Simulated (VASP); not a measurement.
# Pt (P6_3/mmc) in VASP: a series of runs, part 2 of 2

VASP 6.6.1. Earlier steps stand in the parts before.

## 3. Relaxation of cell and atoms, PBEsol

This run uses another cell than the first one, of 15.62 Å³/atom.

Contents of INCAR:

```
PREC = Accurate
ENCUT = 600
EDIFF = 1E-6
ISMEAR = 0
SIGMA = 0.1
LREAL = False
LASPH = True
NELM = 80
ALGO = Fast
ISIF = 3
LWAVE = False
LCHARG = False
GGA = PS
IBRION = 2
NSW = 100
EDIFFG = -0.01
```

Contents of KPOINTS:

```
Automatic mesh
0
Gamma
  21 21 6
```

Contents of POSCAR:

```
Pt
1.0
    2.7077779377      0.0000000000      0.0000000000
   -1.3538889689      2.3450044818      0.0000000000
    0.0000000000      0.0000000000      9.8383077626
Pt
4
Direct
    0.3333333333      0.6666666667      0.3812846088
    0.6666666667      0.3333333333      0.8812846088
    0.6666666667      0.3333333333      0.6187153912
    0.3333333333      0.6666666667      0.1187153912
```

Potentials or basis: VASP PAW PBE potentials, release 64 (Pt).

Command:

```console
$ cat potpaw_PBE.64/Pt/POTCAR > POTCAR
$ mpirun -np 1 vasp_std > vasp.out
```

OUTCAR:

```text
PREC = Accurate
   ENCUT = 600
   EDIFF = 1E-6
   ISMEAR = 0
   LREAL = False
   LASPH = True
   NELM = 80
   ISIF = 3
   GGA = PS
   IBRION = 2
   NSW = 100
   EDIFFG = -0.01

 ion  position               nearest neighbor table
   1  0.333  0.667  0.381-   4 2.58   3 2.81   3 2.81   3 2.81
   2  0.667  0.333  0.881-   3 2.58   4 2.81   4 2.81   4 2.81
   3  0.667  0.333  0.619-   2 2.58   1 2.81   1 2.81   1 2.81
   4  0.333  0.667  0.119-   1 2.58   2 2.81   2 2.81   2 2.81

  LATTYP: Found a hexagonal cell.
 ALAT       =     2.7077779377
 C/A-ratio  =     3.6333510313

  Lattice vectors:

 A1 = (   2.7077779377,   0.0000000000,   0.0000000000)
 A2 = (  -1.3538889689,   2.3450044818,   0.0000000000)
 A3 = (   0.0000000000,   0.0000000000,   9.8383077626)

Analysis of symmetry for initial positions (statically):
=====================================================================
 Subroutine PRICEL returns:
 Original cell was already a primitive cell.

 Routine SETGRP: Setting up the symmetry group for a
 hexagonal supercell.

 Subroutine GETGRP returns: Found 24 space group operations
 (whereof 12 operations were pure point group operations)
 out of a pool of 24 trial point group operations.

The static configuration has the point symmetry D_3d.
 The point group associated with its full space group is D_6h.

Analysis of symmetry for dynamics (positions and initial velocities):
=====================================================================
 Subroutine PRICEL returns:
 Original cell was already a primitive cell.

 Routine SETGRP: Setting up the symmetry group for a
 hexagonal supercell.

 Subroutine GETGRP returns: Found 24 space group operations
 (whereof 12 operations were pure point group operations)
 out of a pool of 24 trial point group operations.

The dynamic configuration has the point symmetry D_3d.
 The point group associated with its full space group is D_6h.

 Subroutine INISYM returns: Found 24 space group operations
 (whereof 12 operations are pure point group operations),
 and found     1 'primitive' translations

----------------------------------------------------------------------------------------

                                     Primitive cell

  volume of cell :      62.4708

  direct lattice vectors                    reciprocal lattice vectors
     2.707777938  0.000000000  0.000000000     0.369306503  0.213219209  0.000000000
    -1.353888969  2.345004482  0.000000000     0.000000000  0.426438417  0.000000000
     0.000000000  0.000000000  9.838307763     0.000000000  0.000000000  0.101643496

  length of vectors
     2.707777938  2.707777938  9.838307763     0.426438417  0.426438417  0.101643496

  position of ions in fractional coordinates (direct lattice)
     0.333333333  0.666666667  0.381284609
     0.666666667  0.333333333  0.881284609
     0.666666667  0.333333333  0.618715391
     0.333333333  0.666666667  0.118715391

  ion indices of the primitive-cell ions
   primitive index   ion index
                 1           1
                 2           2
                 3           3
                 4           4

[... 50 lines left out ...]
  0.142857  0.095238  0.000000     12.000000
  0.190476  0.095238  0.000000     12.000000
 [... further k-points ...]
   k-points           NKPTS =    192   k-points in BZ     NKDIM =    192   number of bands    NBANDS=     24
   number of dos      NEDOS =    301   number of ions     NIONS =      4
   total plane-waves  NPLWV =  46080
   dimension x,y,z NGX =    24 NGY =   24 NGZ =   80
   dimension x,y,z NGXF=    48 NGYF=   48 NGZF=  160
   ions per type =               4
   NGX,Y,Z   is equivalent  to a cutoff of  14.73, 14.73, 13.52 a.u.
   NGXF,Y,Z  is equivalent  to a cutoff of  29.47, 29.47, 27.04 a.u.
 SYSTEM =  unknown system
   PREC   = accura    normal or accurate (medium, high low for compatibility)
   ISTART =      0    job   : 0-new  1-cont  2-samecut
   ICHARG =      2    charge: 1-file 2-atom 10-const
   ISPIN  =      1    spin polarized calculation?
   LNONCOLLINEAR =      F non collinear calculations
   LSORBIT =      F    spin-orbit coupling
   LASPH  =      T    aspherical Exc in radial PAW
   ENCUT  =  600.0 eV  44.10 Ry    6.64 a.u.   5.41  5.41 19.65*2*pi/ulx,y,z
   NELM   =     80;   NELMIN=  2; NELMDL= -5     # of ELM steps
   EDIFF  = 0.1E-05   stopping-criterion for ELM
   LREAL  =      F    real-space projection
   EDIFFG = -.1E-01   stopping-criterion for IOM
   NSW    =    100    number of steps for IOM
   IBRION =      2    ionic relax: 0-MD 1-quasi-New 2-CG
   NFREE  =      1    steps in history (QN), initial steepest desc. (CG)
   ISIF   =      3    stress and relaxation
   ISYM   =      2    0-nonsym 1-usesym 2-fastsym
   POTIM  = 0.5000    time-step for ionic-motion
   TEBEG  =    0.0;   TEEND  =   0.0 temperature during run
   PSTRESS=    0.0 pullay stress
   NELECT =      40.0000    total number of electrons
   NUPDOWN=      -1.0000    fix difference up-down
   EMIN   =  10.00;   EMAX   =-10.00  energy-range for DOS
   EFERMI =   0.00;   METHOD = LEGACY
   ISMEAR =     0;   SIGMA  =   0.10  broadening in eV -4-tet -1-fermi 0-gaus
   EFERMI_NEDOS =   21; number of points for ismear=-14 and -15
   IALGO  =     68    algorithm
   IMIX   =      4    mixing-type and parameters
     AMIX     =   0.40;   BMIX     =  1.00
     AMIX_MAG =   1.60;   BMIX_MAG =  1.00
  volume/ion in A,a.u.               =      15.62       105.39
  Fermi-wavevector in a.u.,A,eV,Ry     =   1.411029  2.666457 27.089219  1.991001
  Thomas-Fermi vector in A             =   2.532922
   LORBIT       =      0    0 simple, 1 ext, 2 COOP (PROOUT), +10 PAW based schemes
   GGA     = PS    functional components
   LHFCALC =     F    Hartree Fock is set to
   AEXX    =    0.0000 exact exchange contribution
   IVDW    =     0    specifies the selected vdW correction
   LEPSILON=     F    determine dielectric tensor
   LRPA    =     F    only Hartree local field effects (RPA)
 conjugate gradient relaxation of ions
 non-spin polarized calculation
 RMM-DIIS sequential band-by-band and
 Gauss-broadening in eV      SIGMA  =   0.10
  energy-cutoff  :      600.00
  volume of cell :       62.47
 maximum number of plane-waves:      2163
 NGX is ok and might be reduce to    24
   NGX = 11   NGY = 11   NGZ = 39

--------------------------------------- Ionic step        1  -------------------------------------------

 number of electron      39.9999997 magnetization

 Free energy of the ion-electron system (eV)
  ---------------------------------------------------
  ext. energy  EPLUGINS =         0.00000000
  ---------------------------------------------------
  free energy    TOTEN  =       -27.47062186 eV

  energy without entropy =      -27.43674242  energy(sigma->0) =      -27.45368214

------------------------ aborting loop because EDIFF is reached ----------------------------------------

  FORCE on cell =-STRESS in cart. coord.  units (eV):
  Direction    XX          YY          ZZ          XY          YZ          ZX
  --------------------------------------------------------------------------------------
  -------------------------------------------------------------------------------------
  Total       -0.0881201     -0.0881201     -0.2757642      0.0000000      0.0000000      0.0000000
  in kB       -2.2600000     -2.2600000     -7.0724732      0.0000000      0.0000000      0.0000000
  external PRESSURE =      -3.8641578 kB  Pullay stress =       0.0000000 kB
[... 215 lines left out ...]
--------------------------------------- Ionic step        7  -------------------------------------------

 number of electron      39.9999996 magnetization

 Free energy of the ion-electron system (eV)
  ---------------------------------------------------
  ext. energy  EPLUGINS =         0.00000000
  ---------------------------------------------------
  free energy    TOTEN  =       -27.47084262 eV

  energy without entropy =      -27.43729287  energy(sigma->0) =      -27.45406775

 E-fermi :  10.5923     XC(G=0): -13.3873

 val. band max:       10.5917359072   @ k =   0.1905   0.1905   0.0000
 cond. band min:      10.5923730530   @ k =   0.1905   0.1905   0.1667
 fundamental gap:      0.0006371458
 Fermi energy:        10.5922503605

 k-point     1 :       0.0000    0.0000    0.0000
  band No.  band energies     occupation
      1       0.5224      2.00000
      2       1.8801      2.00000
      3       2.3123      2.00000
      4       3.2613      2.00000
      5       5.0845      2.00000
      6       5.3828      2.00000
[... 637 lines left out ...]
     23      10.6056      0.85028
     24      14.5151      0.00000

 [... further k-points ...]

------------------------ aborting loop because EDIFF is reached ----------------------------------------

  FORCE on cell =-STRESS in cart. coord.  units (eV):
  Direction    XX          YY          ZZ          XY          YZ          ZX
  --------------------------------------------------------------------------------------
  -------------------------------------------------------------------------------------
  Total        0.0169153      0.0169153      0.0281157     -0.0000000     -0.0000000      0.0000000
  in kB        0.4345580      0.4345580      0.7223005     -0.0000000     -0.0000000      0.0000000
  external PRESSURE =       0.5304722 kB  Pullay stress =       0.0000000 kB
[... 19 lines left out ...]
  FREE ENERGIE OF THE ION-ELECTRON SYSTEM (eV)
  ---------------------------------------------------
  free  energy   TOTEN  =       -27.4708426215 eV

  energy  without entropy=      -27.4372928716  energy(sigma->0) =      -27.45406775

 reached required accuracy - stopping structural energy minimisation
```

OSZICAR:

```text
N       E                     dE             d eps       ncg     rms          rms(c)
DAV:   1     0.267156769358E+03    0.26716E+03   -0.22951E+04  9216   0.181E+03
DAV:   2    -0.219724628773E+02   -0.28913E+03   -0.28037E+03 11120   0.356E+02
DAV:   3    -0.293071522418E+02   -0.73347E+01   -0.72113E+01 10464   0.556E+01
[... 49 lines left out ...]
       N       E                     dE             d eps       ncg     rms          rms(c)
DAV:   1    -0.274709828854E+02   -0.17271E-03   -0.82016E-03  9368   0.601E-01    0.631E-02
RMM:   2    -0.274708665769E+02    0.11631E-03   -0.12233E-04  9216   0.740E-02    0.249E-02
RMM:   3    -0.274708432991E+02    0.23278E-04   -0.45070E-05  9237   0.397E-02    0.109E-02
RMM:   4    -0.274708426215E+02    0.67760E-06   -0.60341E-06  7454   0.138E-02
   7 F= -.27470843E+02 E0= -.27454068E+02  d E =-.400532E-04
```

Run time: 6.8 min. Hardware: 1 thread of Intel Xeon 6975P-C (Granite Rapids), shared host; peak memory 0.42 GiB.

What came out:

| Property | Result |
| --- | --- |
| Free energy | -27.4708 eV |
| Relaxed volume | 15.59 Å³/atom |
| Relaxed cell | a = 2.708 Å, b = 2.708 Å, c = 9.822 Å, α = 90.00°, β = 90.00°, γ = 120.00° |
| Space group after relaxing (to 0.1 Å) | P6_3/mmc (No. 194) |
| Energy gained by relaxing | 0.1 meV/atom |
| Ionic steps | 7 |
| Pressure after relaxing | 0.1 GPa |
| Largest force after relaxing | 0.005 eV/Å |

Forces on the atoms (eV/Å):
```
Pt   0.000  0.000  0.005
Pt   0.000  0.000  0.005
Pt   0.000  0.000 -0.005
Pt   0.000  0.000 -0.005
```

Step by step:
```csv
step,energy change (eV),largest force (eV/Å),pressure (GPa),volume (Å³)
1,0.0000,0.0144,-0.39,62.47
2,0.0006,0.0153,1.15,62.13
3,-0.0002,0.0057,0.06,62.36
4,-0.0002,0.0046,0.14,62.35
5,-0.0002,0.0053,0.15,62.35
6,-0.0002,0.0187,0.00,62.38
7,-0.0002,0.0049,0.05,62.37
```

Final structure:
```
Pt
1.0
     2.70778    0.00000    0.00000
    -1.35389    2.34501    0.00000
     0.00000    0.00000    9.82162
Pt
4
Cartesian
  0.0000 1.5633 3.7444
  1.3539 0.7817 8.6552
  1.3539 0.7817 6.0772
  0.0000 1.5633 1.1664
```

Levels at points of the mesh, in eV from the Fermi level:
```tsv
k point	band 18	band 19	band 20	band 21	band 22	band 23
(0.00, 0.00, 0.00)	-1.20	-1.19	-1.19	-0.99	-0.99	-0.04
(0.00, 0.00, 0.50)	-1.72	-1.72	-1.72	-0.37	-0.37	-0.37
```

Caveat: the highest band isn't always empty, so the run may have too few bands; the PAW data sets were made with another functional, which shifts forces and pressure a little; spin-orbit coupling is left out, which moves the levels of the heavy elements.

A second look at the settings:

The output of one of the VASP runs behind these results (Pt, PBEsol, 21×21×6 mesh) holds a warning:

```
Your highest band is occupied at some k-points! Unless you are
performing a calculation for an insulator or semiconductor, without
unoccupied bands, you have included TOO FEW BANDS!! Please increase
the parameter NBANDS in file INCAR to ensure that the highest band
is unoccupied at all k-points. It is always recommended to include
a few unoccupied bands to accelerate the convergence of
molecular-dynamics runs (even for insulators or semiconductors),
since the presence of unoccupied bands improves wavefunction
prediction and helps to suppress 'band-crossings'.
```

With 24 bands the highest one wasn't always empty. A run without an empty band can't tell whether further states should be occupied, and if they should, its results are off.

So the calculation was run again with this line in the INCAR, all else as before:

```
NBANDS = 34
```

The warning no longer appears.

|  | first run | second run |
| --- | --- | --- |
| energy per atom, σ → 0 (eV) | -6.8635 | -6.8635 |
| relaxed volume per atom (Å³) | 15.59 | 15.59 |
| relaxed length of the first cell vector (Å) | 2.708 | 2.708 |
| relaxed length of the third cell vector (Å) | 9.822 | 9.823 |

Here the values hardly move, which could only be known by checking.

Both runs used VASP 6.6.1, the later one in a build with local bug fixes. The second took 16 min on one core of an Intel Xeon Platinum 8375C, on a shared host.
